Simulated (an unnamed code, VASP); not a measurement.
# Ge in two plane-wave programs, part 2 of 2

Aim: how closely do two programs agree when they are given the same cell, functional and k mesh? The cell is taken from a series of runs on this material, whose earlier steps may have relaxed, scaled, displaced or heated it; both programs get it as it stands.

VASP 6.6.1 and the unnamed code.

So far: The starting structure; VASP: zone-centre phonons, PBE.

## 3. The unnamed code: zone-centre phonons, PBE

Level of this step: the unnamed code beside VASP: Kohn-Sham DFT, plane waves, PBE (unnamed code).

The unnamed code runs on its default PAW (the set named soft_2) files.

The same cell, functional, mesh and smearing now go to the unnamed code, which takes its cutoff from its data sets.

input.yaml reads:

```yaml
crystal:
  lattice:
    - [4.04325067, 0.0, 0.0]
    - [-2.021625335, 3.5015577941, 0.0]
    - [0.0, 0.0, 25.16]
  atoms:
    - { symbol: Ge, position: [0.3333333333, 0.6666666667, 0.4109326617] }
    - { symbol: Ge, position: [0.6666666667, 0.3333333333, 0.3839798979] }
  periodic: [true, true, false]
kpoints:
  mp_grid: { grid: [12, 12, 1] }
hamiltonian:
  xc: pbe
scf:
  occupations: { method: methfessel_paxton, width: 0.15 }
output:
  eigenvalues: true
phonons:
  method: dfpt
  qmesh: [3, 3, 1]
  temperatures: { t_max: 1000, t_step: 50 }
  qpath:
    path:
      - [0.0, 0.0, 0.0]
      - [0.5, 0.0, 0.0]
      - [0.33333333, 0.33333333, 0.0]
      - [0.0, 0.0, 0.0]
    npoints: 10
```

On the command line:

```
$ dft run input.yaml --threads 8 --pin off --max-ram 14336MiB --backend cpu --events-out ev --progress --plain --runs-dir out
```

Numbers of over 12 decimals in the logs are rounded to 6 here.

The log of the run:

```text
Warning: crystal.symmetry: narrowed to the stabiliser of the run's FFT grids — unitary ops 12 → 6. A phonons.method: dfpt run fills in the rows of the dynamical matrix that it does not solve by its symmetry operations, which is exact only for operations that map its FFT grids onto themselves: filled in by any other, the frequencies could depend on the order in which like atoms are typed, or, by more than the grids' own error, on where the crystal sits among the grids' points. Excluded: 6 operations. The run can therefore solve more perturbations, solve them on more k-points, or both, and cost more. [rest of the remark cut]
Engine: dft, aarch64-unknown-linux-gnu
Pseudopotentials: kind: paw
Pseudopotential: Ge, paw, valence charge 14, recommended cutoff 420 eV (normal), Ge.paw
Functional definition: PBE
  parameter kappa = 0.804
  parameter beta = 0.066725
  exchange = pbe_x(kappa = kappa, mu = beta*pi^2/3)
  correlation = pbe_c(beta = beta)
Crystal: 2 atoms, lattice volume = 356.207 Å³
Basis set: ecut = 420 eV, 6985 PW (Γ), exchange–correlation on 60×60×360 points (8 copies of the dense FFT grid, shifted against one another)
Bands: 18, of which v1, the nominal top of the filled ones, is band 14 counted from 1 (13 counted from 0)
Symmetry: 12 space group operations
k-points: 19 of 144 (irreducible under 6 space group operations, time reversal used)
Non-local potential: Ge, projectors of the file, l = 0: 2, l = 1: 2, l = 2: 3, l = 3: 1
PAW form: soft (Blöchl's): semilocal exchange-correlation on the pseudo side does not see the compensation charge
PAW one-centre angular grid: Ge, 590 points (default); XC on 64 Gauss nodes
Initial density: superposition of atomic densities (neutral atoms: chi_scale 0, normalization atom), corrected by the library's trained network
Initial wavefunctions: pseudopotential atomic-orbital guess
Functional: x = pbe(κ = 0.804, μ = 0.219515), c = pbe(β = 0.066725)
SCF iter   1: F=—  HF=-8589.012188 eV  |F-HF|=—  |Δ(HF+E_count)|=         —  Δρ=8.05e-4  dr2=3.36e-3  ethr=1.77e-3  ⟨swp⟩=7.4  Hψ=1957  notcnv=0
preconditioner: auto → LDOS  [metal: Δε(μ)=0.000 eV  Ē_g=8.443 eV  σ=0.150 eV  W_gap=0.00  n_scr=14 (ndim 8)  ℏωp=5.6 eV  f_vac=0.807  D(μ)=0.31/eV (n_scr^D=2)  β→1.0]
SCF iter   2: F=—  HF=-8589.010919 eV  |F-HF|=—  |Δ(HF+E_count)|=   1.27e-3  S|Δr|=    0.00e0  Δρ=3.99e-4  dr2=3.94e-4  ethr=1.20e-5  ⟨swp⟩=3.0  Hψ=869  notcnv=0
SCF iter   3: F=—  HF=-8589.010802 eV  |F-HF|=—  |Δ(HF+E_count)|=   1.17e-4  S|Δr|=    0.00e0  Δρ=1.15e-4  dr2=4.80e-5  ethr=1.41e-6  ⟨swp⟩=2.7  Hψ=638  notcnv=0
SCF iter   4: F=—  HF=-8589.010759 eV  |F-HF|=—  |Δ(HF+E_count)|=   4.30e-5  S|Δr|=    0.00e0  Δρ=2.65e-5  dr2=2.45e-6  ethr=1.71e-7  ⟨swp⟩=2.9  Hψ=679  notcnv=0
SCF iter   5: F=—  HF=-8589.010766 eV  |F-HF|=—  |Δ(HF+E_count)|=   6.87e-6  S|Δr|=    0.00e0  Δρ=5.94e-6  dr2=1.00e-7  ethr=8.74e-9  ⟨swp⟩=3.5  Hψ=827  notcnv=0
SCF iter   6: F=—  HF=-8589.010766 eV  |F-HF|=—  |Δ(HF+E_count)|=   1.56e-7  S|Δr|=    0.00e0  Δρ=1.82e-6  dr2=9.18e-9  ethr=3.58e-10  ⟨swp⟩=2.6  Hψ=631  notcnv=0
SCF iter   7: F=—  HF=-8589.010766 eV  |F-HF|=—  |Δ(HF+E_count)|=   2.13e-8  S|Δr|=    0.00e0  Δρ=1.93e-7  dr2=1.54e-10  ethr=3.28e-11  ⟨swp⟩=3.1  Hψ=684  notcnv=0
SCF iter   8: F=-8589.010766 eV  HF=-8589.010766 eV  |F-HF|=8.91e-11  |Δ(HF+E_count)|=   1.88e-9  S|Δr|=    0.00e0  Δρ=2.19e-8  dr2=1.69e-12  ethr=1.00e-12  ⟨swp⟩=12.5  Hψ=2366  notcnv=0
SCF 1 converged in 8 iterations: F = -8589.010766 eV  dr2 = 1.69e-12
  greatest PAW one-centre occupation: 0.998 electrons in one spin orbital (limit 2), on the Ge atom at site 1 (counted from 0), in its partial waves of l = 2
NSCF: frozen V_eff on 19 k-points
WARN: eigensolver did not converge in 8 slots of this pass, the one above among them; of largest residual over every band (k=8): 1 band(s) unlocked (lowest unlocked band 17, counted from 0; max residual 4.56e-4 eV among the unlocked bands, 4.56e-4 eV over every band); of lowest unlocked band (k=2): band 17
NSCF: frozen V_eff on 43 k-points
DFPT response loops at q = (0, 0, 0) (fractional): preconditioner auto → none (partly filled bands, converged f_vac=0.804); β = 0.50; Broyden in place of MSR1
NSCF: frozen V_eff on 156 k-points
DFPT response loops at q = (0, 0.333333, 0) (fractional): mixed as the last ones told, above
NSCF: frozen V_eff on 156 k-points
DFPT response loops at q = (0.333333, 0.333333, 0) (fractional): mixed as the last ones told, above
SCF converged after 8 iterations
Stability not checked: this state was not tested for a lower state beside it, because cold or Methfessel-Paxton smearing, or corrected tetrahedra, fill the levels in a way that the test cannot read (fill_not_monotonic; see scf.lower_state_search)
Free energy (F): -8589.010766 eV
Harris-Foulkes:  -8589.010766 eV  (|F-HF|=8.91e-11)
Internal energy: -8589.009594 eV  (E = F + TS)
E sigma→0 (E₀):  -8589.010473 eV
Entropy (-TS):   -0.001173 eV (-0.586 meV/atom)
Fermi energy:    -4.467713 eV
Step filling:    the computed levels leave a gap of 0.0000 eV = 0.0 smearing widths at the electron count; against every level under it full and every level over it empty, smearing changes F+E_penalty+E_count by -1.175 meV and its σ→0 estimate by -0.882 meV
--- Per-component energies (eV) ---
  E_band       = -651.918231
  E_kinetic    = 219.984028
  E_local      = -32998.589393  (includes V_loc(G=0)·N_el)
  E_nonlocal   = 834.226802
  E_hartree    = 16019.820583
  E_xc         = -149.449029
  E_vxc        = -126.707817  (∫ρ·V_xc dr)
  E_paw        = -4036.755406  (= ΣΔE_a)
  E_vpaw       = -620.473620  (= ΣTr[D̂ρ^β])
  E_aug_tail   = 0.000621  (compensation charges beyond the density's cutoff)
  E_ewald      = 11521.752200
  E_smearing   = -0.001173  (= −TS)
  E_closure    = -0.000000  (closes the sum)
  Σ components = -8589.010766   (vs F -8589.010766, Δ=0.00e0)
--- Band table (eV; the first three rows and the last of 19) ---
  k-point 0: bands = [... 10 lower, -15.7298, -7.9863, -4.9508, -4.9508, -4.0014, -2.1445, -0.6149, -0.6149]
  k-point 1: bands = [... 10 lower, -15.6542, -8.0474, -5.8121, -5.1079, -3.1310, -2.1096, -0.7115, -0.3269]
  k-point 2: bands = [... 10 lower, -15.4290, -8.4615, -6.5464, -5.4696, -2.5192, -2.0505, -0.4565, 0.1009]
  k-point 18: bands = [... 10 lower, -12.7035, -12.7035, -8.1896, -4.4677, -4.4677, -0.0522, 1.7406, 1.7406]
--- Phonons (Γ-DFPT): 4 representative perturbations + reference (Σ response iterations 15) ---
  ASR residual: 1.358e-5 → 0.000e0 eV/Å²; symmetrization residual: 1.164e-6 eV/Å²
  The last average, over the group as it would stand without the narrowing to the FFT grids, took up to 3.553e-15 eV/Å² of the zone centre's force constants
  ASR residual per site (eV/Å²): 1.33e-5 1.36e-5
  Γ frequencies (cm⁻¹): 0.00 0.00 0.00 168.51 280.66 280.66
--- Phonons (arbitrary-q DFPT): 3 irreducible q on the 3×3×1 mesh ---
  q = [0.0000, 0.0000, 0.0000] (star 1, of the zone-centre solve; hermiticity 2.21e-7, symmetrization 4.91e-14, taken by the last average 5.07e-16): -0.00 0.00 0.00 168.51 280.66 280.66
  q = [0.0000, 0.3333, 0.0000] (star 6, 6 solved perturbations on 78 of 144 k-point pairs; hermiticity 3.30e-7, symmetrization 9.63e-10, taken by the last average 3.89e-7): 29.95 55.84 78.97 179.59 265.89 269.79
  q = [0.3333, 0.3333, 0.0000] (star 2, 4 solved perturbations in 218 linear systems a pass and spin channel, the states on 78 of 144 k-point pairs; hermiticity 1.75e-6, symmetrization 1.43e-6, taken by the last average 2.20e-7): 56.57 56.57 95.58 211.74 211.74 250.16
  sum rule: each row above includes the acoustic sum rule's correction from the zone centre's row sums; it moved no ω² by more than (0.23 cm⁻¹)²
  mesh force constants: q→R imaginary residual 0.00e0; ASR residual 1.358e-5 → 0.000e0 eV/Å²; symmetrization residual 1.243e-14 eV/Å²
  interpolated dispersion: 31 rows × 6 modes
  density of states and harmonic sums: on the 18×18×1 q-mesh, interpolated from the force constants of a 3×3×1 supercell (no non-analytic term)
  largest difference from the sums on the solved wave vectors: F 9.94e-2 eV, S 1.27e-4 and C_V 2.79e-5 eV/K
  zero-point energy: 0.054000 eV/cell   skipped modes (ω ≤ 0): 3   left out of the sums: 1.54e-3 of the cell's modes: C_V's classical limit lies that fraction below 3 k_B per atom; for a crystal, a wire or a layer, F and S can be off by more, and a phonons.interpolated_qmesh denser along its periods is the remedy for the sampling
```

It took 65 s on 8 threads of Arm Neoverse V2, shared host; peak memory 1.9 GiB.

## 4. Comparison

Known differences besides the potentials themselves: the unnamed code cuts the interaction across the vacuum, VASP repeats the sheet with a dipole correction (LDIPOL); VASP's run holds the zone centre alone; the cutoff is 420 eV in the unnamed code and 500 eV in VASP. Total energies have different zeros and are not compared.

Both answers:

```tsv
quantity	unnamed code	VASP	difference
optical mode 1 (cm⁻¹)	168.5	168.8	-0.16 %
optical mode 2 to 3 (cm⁻¹)	280.7	280.1	+0.20 %
```

Modes are paired by rising frequency, not by their patterns, so a pair may set unlike modes beside each other; they are those without the splitting of longitudinal modes. Where the cell holds vacuum, a pressure given here is an average over it and none of the material.

## 5. Results

```json
{"r.m.s. difference of the optical zone-centre modes, each program's sorted by frequency (zone-centre phonons, PBE)": "0.48 cm⁻¹"}
```

The r.m.s. difference of the optical zone-centre modes, each program's sorted by frequency is 0.48 cm⁻¹ (zone-centre phonons, PBE). Such differences can come from data sets, numerical settings and the points named under the comparisons, not from the functional's error against experiment.

## Rerun: the dipole correction in a response run

The run discussed here is from an earlier part, so its input isn't shown above.

The input of VASP's phonon run of Ge at PBE combines linear response (IBRION = 8) with the dipole correction (LDIPOL). VASP doesn't warn of that, but in this version the combination can spoil the modes that move atoms along the normal.

The rerun leaves the dipole correction out. Changes to INCAR:

```diff
-LDIPOL = .TRUE.
-IDIPOL = 3
-DIPOL = 0.5 0.5 0.397
-LVHAR = .TRUE.
-KPAR = 2
+KPAR = 4
```

KPAR shares the k points among the ranks. Before and after:

| run | LDIPOL |
| --- | --- |
| first run | on |
| rerun | off |
| finite displacements | on |

The modes in cm⁻¹, with imaginary ones negative and each column sorted, so that a row need not be the same vibration throughout:

| no. | first run | rerun | finite displacements | unnamed code, unchanged |
| --- | --- | --- | --- | --- |
| 1 | 0.0 | 0.0 | 0.0 | 0.0 |
| 2 | 0.0 | 0.0 | 0.0 | 0.0 |
| 3 | 0.0 | 0.0 | 0.0 | 0.0 |
| 4 | 168.8 | 167.9 | 168.1 | 168.5 |
| 5 | 280.1 | 280.1 | 280.2 | 280.7 |
| 6 | 280.1 | 280.1 | 280.2 | 280.7 |

Finite displacements (IBRION = 6) are an independent check, and do work with the dipole correction. Row by row, the rerun and that check differ by at most 0.2 cm⁻¹. The first run was on 2 MPI ranks of Intel Xeon Platinum 8259CL at 2.50GHz (Skylake/Cascade Lake), shared host. The new runs used another build of VASP 6.6.1, on 4 MPI ranks of AMD EPYC (Zen 4) in a virtual machine, shared host.

Row by row, the first run and the rerun differ by at most 0.9 cm⁻¹. Row by row, the rerun and the unnamed code differ by at most 0.7 cm⁻¹. The other numbers above are still those of the first settings.

[Lines on the potential files, build, host, timing and source positions are cut from VASP's logs without a mark.]

[Logs are printed without paths, hosts, clocks, repeated set-up lines and the standing remarks that a program may print on its own settings, such as how far it seeks lower states.]

[Hosts, paths, dates, database ids (printed as entryN), source tags and the programs' standing remarks are cut or masked in the printed files.]

[VASP runs that did not converge can be left out without a line of their own.]
